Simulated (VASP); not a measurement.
# Pm: magnetic orders, part 3 of 3

Aim: compare collinear orders of Pm. The start is a computed cell from the Materials Project.

VASP 6.6.1, plane waves and PAW; the level of theory is named at each step.

So far. Step 4 (Magnetic order, start order AFM 2, signs +-+-): The largest moment at the end is 4.52 μB, and the cell's total moment is 0.01 μB.

### 5. Magnetic order, start order ferri 3, signs +++-

Level of this step: PBE, spin-polarised, from moments of both signs; plane waves and PAW (Pm) (VASP).

Contents of INCAR:

```
SYSTEM = Pm
PREC = Accurate
ENCUT = 410
EDIFF = 1E-06
NELM = 150
ISMEAR = 1
SIGMA = 0.05
LREAL = .FALSE.
ALGO = Normal
GGA = PE
NBANDS = 48
ISPIN = 2
MAGMOM = 4 4 4 -4
LASPH = .TRUE.
LMAXMIX = 6
AMIX = 0.2
BMIX = 1E-04
AMIX_MAG = 0.8
BMIX_MAG = 1E-04
LORBIT = 11
LWAVE = .FALSE.
LCHARG = .FALSE.
```

Contents of POSCAR:

```
Pm
1.0
    3.6761810624      0.0000000000      0.0000000000
   -1.8380905312      3.1836661890      0.0000000000
    0.0000000000      0.0000000000     11.7991114600
Pm
4
Direct
    0.6666666667      0.3333333333      0.7500000000
    0.0000000000      0.0000000000      0.5000000000
    0.3333333333      0.6666666667      0.2500000000
    0.0000000000      0.0000000000      0.0000000000
```

Contents of KPOINTS:

```
Automatic mesh
0
Gamma
6 6 2
0 0 0
```

PAW data sets: Pm (PBE family, release 64).

Launch:

```bash
mpirun -np 1 vasp_std
```

The log of the run:

```text
[... set-up lines as in an earlier step ...]
 entering main loop
       N       E                     dE             d eps       ncg     rms          rms(c)
DAV:   1     0.708825548646E+03    0.70883E+03   -0.19653E+04  2688   0.163E+03
DAV:   2     0.119618966870E+03   -0.58921E+03   -0.55938E+03  3296   0.347E+02
DAV:   3    -0.855624709486E+01   -0.12818E+03   -0.11891E+03  3648   0.182E+02
DAV:   4    -0.238421419920E+02   -0.15286E+02   -0.13668E+02  5024   0.709E+01
[...]
DAV:   8    -0.708141470631E+02   -0.39963E+02   -0.15024E+02  4600   0.658E+01    0.109E+02
DAV:   9    -0.577549167562E+02    0.13059E+02   -0.16171E+02  4992   0.984E+01    0.817E+01
DAV:  10    -0.334183984811E+02    0.24337E+02   -0.89295E+01  4864   0.536E+01    0.646E+01
[... 130 further cycles ...]
DAV: 141    -0.308176947178E+02   -0.84398E-02   -0.18099E-02  4792   0.129E+00    0.263E+00
DAV: 142    -0.307897013475E+02    0.27993E-01   -0.54469E-02  4608   0.177E+00    0.637E+00
DAV: 143    -0.308070320223E+02   -0.17331E-01   -0.17750E-02  4136   0.113E+00    0.478E+00
DAV: 144    -0.308156177297E+02   -0.85857E-02   -0.10839E-02  4792   0.739E-01    0.321E+00
[...]
DAV: 148    -0.308348694638E+02    0.10589E-02   -0.35049E-03  4632   0.428E-01    0.178E+00
DAV: 149    -0.308414051844E+02   -0.65357E-02   -0.17248E-02  3800   0.801E-01    0.293E+00
DAV: 150    -0.308474494920E+02   -0.60443E-02   -0.31466E-03  4216   0.400E-01
 -----------------------------------------------------------------------------
|                                                                             |
|           W    W    AA    RRRRR   N    N  II  N    N   GGGG   !!!           |
|           W    W   A  A   R    R  NN   N  II  NN   N  G    G  !!!           |
|           W    W  A    A  R    R  N N  N  II  N N  N  G       !!!           |
|           W WW W  AAAAAA  RRRRR   N  N N  II  N  N N  G  GGG   !            |
|           WW  WW  A    A  R   R   N   NN  II  N   NN  G    G                |
|           W    W  A    A  R    R  N    N  II  N    N   GGGG   !!!           |
|                                                                             |
|     The electronic self-consistency was not achieved in the given           |
|     number of steps (NELM). The forces and other quantities evaluated       |
|     might not be reliable so examine the results carefully. If you find     |
|     spurious results, we suggest increasing NELM, if you were close to      |
|     convergence or switching to a different ALGO or adjusting the           |
|     density mixing parameters otherwise.                                    |
|                                                                             |
 -----------------------------------------------------------------------------

   1 F= -.30847449E+02 E0= -.30846897E+02  d E =-.165636E-02  mag=    10.4934
```

It took 14 min on 1 MPI rank of Intel Xeon 6975P-C (Granite Rapids), shared host; peak memory 0.31 GiB.

From OUTCAR (step 5):

```text
 spin component 1
 k-point     1 :       0.0000    0.0000    0.0000
  band No.  band energies     occupation
    ...
     30       5.4468      1.00000
     31       5.4476      1.00000
     32       5.4648      1.00000
     33       5.7824      1.01564
     34       5.7830      1.01618
     35       5.8807      0.33587
     36       5.9345     -0.03511
     37       5.9346     -0.03507
     38       6.0122     -0.00024
     39       6.0122     -0.00024
    ...

 k-point     2 :       0.1667    0.0000    0.0000
  band No.  band energies     occupation
    ...
     31       5.3701      1.00000
     32       5.3757      1.00000
     33       5.6969      1.00001
     34       5.7771      1.01173
     35       5.8295      0.99643
     36       5.9112      0.00790
     37       5.9430     -0.03005
     38       6.0187     -0.00012
     39       6.0309     -0.00003
     40       6.0509     -0.00000
    ...

  Total        1.6050267      1.6050267      1.3000138     -0.0000000      0.0000000      0.0000000
  in kB       18.6216913     18.6216913     15.0828985     -0.0000000      0.0000000      0.0000000
  external PRESSURE =      17.4420937 kB  Pullay stress =       0.0000000 kB

 POSITION                                       TOTAL-FORCE (eV/Angst)
 -----------------------------------------------------------------------------------
      1.83809      1.06122      8.84933        -0.000000      0.000000      0.163227
      0.00000      0.00000      5.89956        -0.000000      0.000000      0.000000
     -0.00000      2.12244      2.94978         0.000000      0.000000     -0.163227
      0.00000      0.00000      0.00000        -0.000000      0.000000      0.000000
 -----------------------------------------------------------------------------------
    total drift:                               -0.000000      0.000000     -0.000000

  FREE ENERGIE OF THE ION-ELECTRON SYSTEM (eV)
  ---------------------------------------------------
  free  energy   TOTEN  =       -30.8474494920 eV

  energy  without entropy=      -30.8457931349  energy(sigma->0) =      -30.84689737

 magnetization (x)
# of ion       s       p       d       f       tot
--------------------------------------------------
    1       -0.005   0.019   0.165   4.278   4.457
    2       -0.002   0.035   0.248   4.258   4.538
    3       -0.005   0.019   0.165   4.278   4.457
    4        0.004  -0.021  -0.196  -4.589  -4.801
--------------------------------------------------
tot         -0.007   0.052   0.381   8.225   8.651

[... 9 parts as in an earlier step ...]

[... 15 further parts left out ...]
[key lines of the parts left out:]
E-fermi :   5.8708
```

The electronic loop did not meet EDIFF within NELM cycles, so this run is left out of the comparison.

### 6. Magnetic order, start order ferri 4, signs ++-+

INCAR: that of step 5 with these lines changed.

```diff
@@ -12,3 +12,3 @@
 ISPIN = 2
-MAGMOM = 4 4 4 -4
+MAGMOM = 4 4 -4 4
 LASPH = .TRUE.
```

POSCAR is that of step 5.

KPOINTS is that of step 5.

Launch:

```bash
mpirun -np 1 vasp_std
```

The log of the run:

```text
[... set-up lines as in an earlier step ...]
 entering main loop
       N       E                     dE             d eps       ncg     rms          rms(c)
DAV:   1     0.707599198158E+03    0.70760E+03   -0.19654E+04  2688   0.163E+03
DAV:   2     0.119414320144E+03   -0.58818E+03   -0.55841E+03  3256   0.345E+02
DAV:   3    -0.917723125972E+01   -0.12859E+03   -0.11908E+03  3608   0.181E+02
DAV:   4    -0.238815816803E+02   -0.14704E+02   -0.13154E+02  4992   0.703E+01
[...]
DAV:  53    -0.306376265501E+02    0.13164E-05   -0.53878E-06  3360   0.143E-02    0.689E-02
DAV:  54    -0.306376295485E+02   -0.29984E-05   -0.28912E-06  2688   0.141E-02    0.495E-02
DAV:  55    -0.306376290832E+02    0.46526E-06   -0.44253E-06  2408   0.145E-02
   1 F= -.30637629E+02 E0= -.30636382E+02  d E =-.374129E-02  mag=    10.9963
```

Wall time 5 min (1 MPI rank); peak memory 0.3 GiB.

Parts of OUTCAR (step 6):

```text
  Total        0.3776619      0.3776619      1.2077711      0.0000000     -0.0000000      0.0000000
  in kB        4.3816736      4.3816736     14.0126893      0.0000000     -0.0000000      0.0000000
  external PRESSURE =       7.5920122 kB  Pullay stress =       0.0000000 kB

 POSITION                                       TOTAL-FORCE (eV/Angst)
 -----------------------------------------------------------------------------------
      1.83809      1.06122      8.84933        -0.000000      0.000000      0.000000
      0.00000      0.00000      5.89956         0.000000     -0.000000      0.124959
     -0.00000      2.12244      2.94978         0.000000     -0.000000      0.000000
      0.00000      0.00000      0.00000         0.000000     -0.000000     -0.124959
 -----------------------------------------------------------------------------------
    total drift:                               -0.000000      0.000000      0.000000

  FREE ENERGIE OF THE ION-ELECTRON SYSTEM (eV)
  ---------------------------------------------------
  free  energy   TOTEN  =       -30.6376290832 eV

  energy  without entropy=      -30.6338877921  energy(sigma->0) =      -30.63638199

 magnetization (x)
# of ion       s       p       d       f       tot
--------------------------------------------------
    1       -0.004   0.037   0.256   4.383   4.672
    2       -0.002   0.023   0.222   4.352   4.595
    3        0.005  -0.013  -0.160  -4.359  -4.526
    4       -0.002   0.023   0.222   4.352   4.595
--------------------------------------------------
tot         -0.003   0.071   0.540   8.729   9.336

[... 2 parts as in an earlier step ...]

[... 1 further part left out ...]
[key lines of the parts left out:]
E-fermi :   5.8379
```

Spin moment in the PAW sphere by atom:

| atom | spin moment in the PAW sphere (μB) |
| --- | --- |
| Pm1 | 4.67 |
| Pm2 | 4.59 |
| Pm3 | -4.53 |
| Pm4 | 4.59 |

The largest moment at the end is 4.67 μB, and the cell's total moment is 11.00 μB.

### 7. Side by side

Times are for 1 MPI rank of Intel Xeon 6975P-C (Granite Rapids), shared host. The runs compared:

```csv
no.,start order,energy at zero smearing (eV),"moment of the cell, from the last line of the log (μB)",time,memory (GiB)
1,fm,-30.45,21.32,9.3 min,0.3
2,afm 1,-30.41,0,8.3 min,0.3
3,afm 2,-30.21,0.009,11 min,0.31
4,ferri 4,-30.64,11.00,5 min,0.3
```

### 8. No spin polarisation

This step: PBE, no spin polarisation; plane waves and PAW (Pm) (VASP 6.6.1).

A run without spin shows what magnetism as such gains.

Contents of INCAR:

```
SYSTEM = Pm
PREC = Accurate
ENCUT = 410
EDIFF = 1E-06
NELM = 150
ISMEAR = 1
SIGMA = 0.05
LREAL = .FALSE.
ALGO = Normal
GGA = PE
NBANDS = 37
LASPH = .TRUE.
LORBIT = 11
LWAVE = .FALSE.
LCHARG = .FALSE.
AMIX = 0.2
BMIX = 1E-04
AMIX_MAG = 0.8
BMIX_MAG = 1E-04
```

POSCAR is that of step 6.

KPOINTS is that of step 6.

Launch:

```bash
mpirun -np 1 vasp_std
```

The log of the run:

```text
[... set-up lines as in an earlier step ...]
 entering main loop
       N       E                     dE             d eps       ncg     rms          rms(c)
DAV:   1     0.698212512794E+03    0.69821E+03   -0.20554E+04  1044   0.211E+03
DAV:   2     0.121666695658E+03   -0.57655E+03   -0.56615E+03  1372   0.463E+02
DAV:   3     0.187860736625E+01   -0.11979E+03   -0.11699E+03  1500   0.243E+02
DAV:   4    -0.181347780244E+02   -0.20013E+02   -0.19498E+02  1948   0.107E+02
[...]
DAV:   8    -0.300849387549E+02    0.11021E+03   -0.28377E+02  1420   0.122E+02    0.738E+01
DAV:   9    -0.243997257601E+02    0.56852E+01   -0.20908E+02  2008   0.455E+01    0.655E+01
DAV:  10    -0.282528583887E+02   -0.38531E+01   -0.53189E+01  2040   0.414E+01    0.551E+01
[... 130 further cycles ...]
DAV: 141    -0.182991351848E+02    0.30931E+00   -0.60747E+00  2040   0.144E+01    0.834E+00
DAV: 142    -0.185792576833E+02   -0.28012E+00   -0.80875E+00  2040   0.151E+01    0.974E+00
DAV: 143    -0.182623337712E+02    0.31692E+00   -0.60692E+00  2040   0.141E+01    0.787E+00
DAV: 144    -0.185630284835E+02   -0.30069E+00   -0.79793E+00  2040   0.151E+01    0.971E+00
[...]
DAV: 148    -0.185254558766E+02   -0.36411E+00   -0.77065E+00  2040   0.154E+01    0.127E+01
DAV: 149    -0.181187565677E+02    0.40670E+00   -0.61420E+00  2040   0.139E+01    0.470E+00
DAV: 150    -0.185456961250E+02   -0.42694E+00   -0.79892E+00  2040   0.155E+01
 [... a notice as in an earlier step ...]

   1 F= -.18545696E+02 E0= -.18543015E+02  d E =-.804236E-02
```

The job ended after 5.8 min (1 MPI rank; peak memory 0.22 GiB).

OUTCAR, selected parts (step 8):

```text
 k-point     1 :       0.0000    0.0000    0.0000
  band No.  band energies     occupation
    ...
     27       5.6951      2.00018
     28       5.6953      2.00019
     29       5.7161      2.00158
     30       5.8025      2.00579
     31       5.8469      0.94705
     32       5.9297     -0.03819
     33       5.9462     -0.01512
     34       5.9749     -0.00152
     35       5.9762     -0.00134
     36       6.0139     -0.00002
    ...

  Total        1.7994346      1.7994346    -15.8019152      0.0000000      0.0000000      0.0000000
  in kB       20.8772322     20.8772322   -183.3355084      0.0000000      0.0000000      0.0000000
  external PRESSURE =     -47.1936813 kB  Pullay stress =       0.0000000 kB

 POSITION                                       TOTAL-FORCE (eV/Angst)
 -----------------------------------------------------------------------------------
      1.83809      1.06122      8.84933        -0.000000     -0.000000     -0.000000
      0.00000      0.00000      5.89956        -0.000000      0.000000      0.000000
     -0.00000      2.12244      2.94978         0.000000      0.000000      0.000000
      0.00000      0.00000      0.00000        -0.000000      0.000000      0.000000
 -----------------------------------------------------------------------------------
    total drift:                               -0.000000      0.000000     -0.000000

  FREE ENERGIE OF THE ION-ELECTRON SYSTEM (eV)
  ---------------------------------------------------
  free  energy   TOTEN  =       -18.5456961250 eV

  energy  without entropy=      -18.5376537700  energy(sigma->0) =      -18.54301534

[... 8 parts as in an earlier step ...]

[... 11 further parts left out ...]
[key lines of the parts left out:]
E-fermi :   5.8453
```

The electronic loop did not meet EDIFF within NELM cycles, so this run is left out of the comparison.

### 9. Summary

This step: collinear magnetic orders, PBE; plane waves and PAW (VASP 6.6.1).

Derived from the runs above.

This step gave:

```yaml
mean_moment_in_the_lowest_run: 4.597 μB
```

Orders, by row:

```
  order  signs  energy above the lowest (meV/magnetic atom)  total moment (μB)  mean moment on carriers (μB)  gap on the mesh (eV)  signs at the end, of the atoms given a moment
     fm   ++++                                        47.56              21.32                         4.628                     0                                           ++++
  afm 1   ++--                                        57.12                  0                         4.606                     0                                           ++--
  afm 2   +-+-                                        105.7              0.009                         4.503                     0                                           +-+-
ferri 4   ++-+                                            0                 11                         4.597                     0                                           ++-+
```

### 10. What came out

```json
{"mean moment in the lowest run": "4.60 μB"}
```

In words: The 4f electrons of Pm run in the valence without U or exact exchange, which tends to pin them at the Fermi level with wrong fillings; moments, orders and energies that hang on them are not reliable. The lowest run started as ferri 4 and holds 4.60 μB on average over the atoms that were given a moment; the next state, from fm, lies 47.6 meV a magnetic atom higher. It ends with the signs ++-+ and a net moment of 11.00 μB a cell: opposed moments that don't cancel. No couplings are given: pair constants of the nearest shells miss the energies by 31 meV a magnetic atom. On this k mesh the moments and energy differences of a metal are not converged, and no denser mesh was tried, so the order found is tentative. The order ferri 3 ran without a converged result and may lie lower. No other collinear orders were tried, and their comparison leaves spin-orbit coupling out.

### Getting the failed run to converge

The single point in step 5 didn't reach self-consistency in the 150 steps that NELM allowed. Late in its longest cycle it stood at:

```text
DAV: 148    -0.308348694638E+02    0.10589E-02   -0.35049E-03  4632   0.428E-01    0.178E+00
DAV: 149    -0.308414051844E+02   -0.65357E-02   -0.17248E-02  3800   0.801E-01    0.293E+00
DAV: 150    -0.308474494920E+02   -0.60443E-02   -0.31466E-03  4216   0.400E-01
```

VASP says so:

```text
 -----------------------------------------------------------------------------
|                                                                             |
|           W    W    AA    RRRRR   N    N  II  N    N   GGGG   !!!           |
|           W    W   A  A   R    R  NN   N  II  NN   N  G    G  !!!           |
|           W    W  A    A  R    R  N N  N  II  N N  N  G       !!!           |
|           W WW W  AAAAAA  RRRRR   N  N N  II  N  N N  G  GGG   !            |
|           WW  WW  A    A  R   R   N   NN  II  N   NN  G    G                |
|           W    W  A    A  R    R  N    N  II  N    N   GGGG   !!!           |
|                                                                             |
|     The electronic self-consistency was not achieved in the given           |
|     number of steps (NELM). The forces and other quantities evaluated       |
|     might not be reliable so examine the results carefully. If you find     |
|     spurious results, we suggest increasing NELM, if you were close to      |
|     convergence or switching to a different ALGO or adjusting the           |
|     density mixing parameters otherwise.                                    |
|                                                                             |
 -----------------------------------------------------------------------------
```

The new tries, beside the failed run:

| run | outcome | wall time |
| --- | --- | --- |
| first run | not converged after 150 cycles | 14 min |
| the same settings | not converged after 150 cycles | 12 min |
| more electronic steps | converged after 227 cycles | 18 min |

The first run was on 1 MPI rank of Intel Xeon 6975P-C (Granite Rapids), shared host. The new runs used another build of VASP 6.6.1, on 4 MPI ranks of AMD EPYC (Zen 3) in a virtual machine, shared host. The input that worked differs from the first in these lines:

```diff
-NELM = 150
+NELM = 400
+KPAR = 4
```

KPAR shares the k points among the ranks. Started by `mpirun -np 4 vasp_std`, it ends with:

```text
DAV: 225    -0.303438259313E+02    0.13986E-05   -0.10214E-06  1808   0.740E-03    0.137E-02
DAV: 226    -0.303438210259E+02    0.49054E-05   -0.86243E-07  1856   0.744E-03    0.101E-02
DAV: 227    -0.303438214008E+02   -0.37489E-06   -0.96282E-07  1776   0.730E-03
   1 F= -.30343821E+02 E0= -.30343377E+02  d E =-.133273E-02  mag=    10.7034
```

Among its results: energy -30.3434 eV; no gap; pressure -0.03 GPa; moment of the cell 10.703 μB. The atoms that started with a large moment end with +4.59, +4.66, +4.59 and -4.55 μB. A cycle that is hard to converge can have several self-consistent states close together, and this doesn't show that it found the lowest.

Other runs above failed in the same way:

| run | what worked | outcome | wall time, on various hosts |
| --- | --- | --- | --- |
| PBE single point (step 8) | direct minimisation of the orbitals in place of density mixing and more electronic steps | converged after 302 cycles; energy -17.8063 eV; no gap; pressure -5.08 GPa | 5.8 min (1 rank) → 12 min (4 ranks) |

[Lines on the potential files, build, host, timing and source positions are cut from VASP's logs without a mark.]

[Logs are printed without paths, hosts, clocks, repeated set-up lines and the standing remarks that a program may print on its own settings, such as how far it seeks lower states.]

[Hosts, paths, dates, database ids (printed as entryN), source tags and the programs' standing remarks are cut or masked in the printed files.]

[In band tables of VASP the shares of atoms and orbitals are scaled to a sum of 1 inside the atoms' spheres.]

[Runs that stopped without an error message from VASP are left out.]
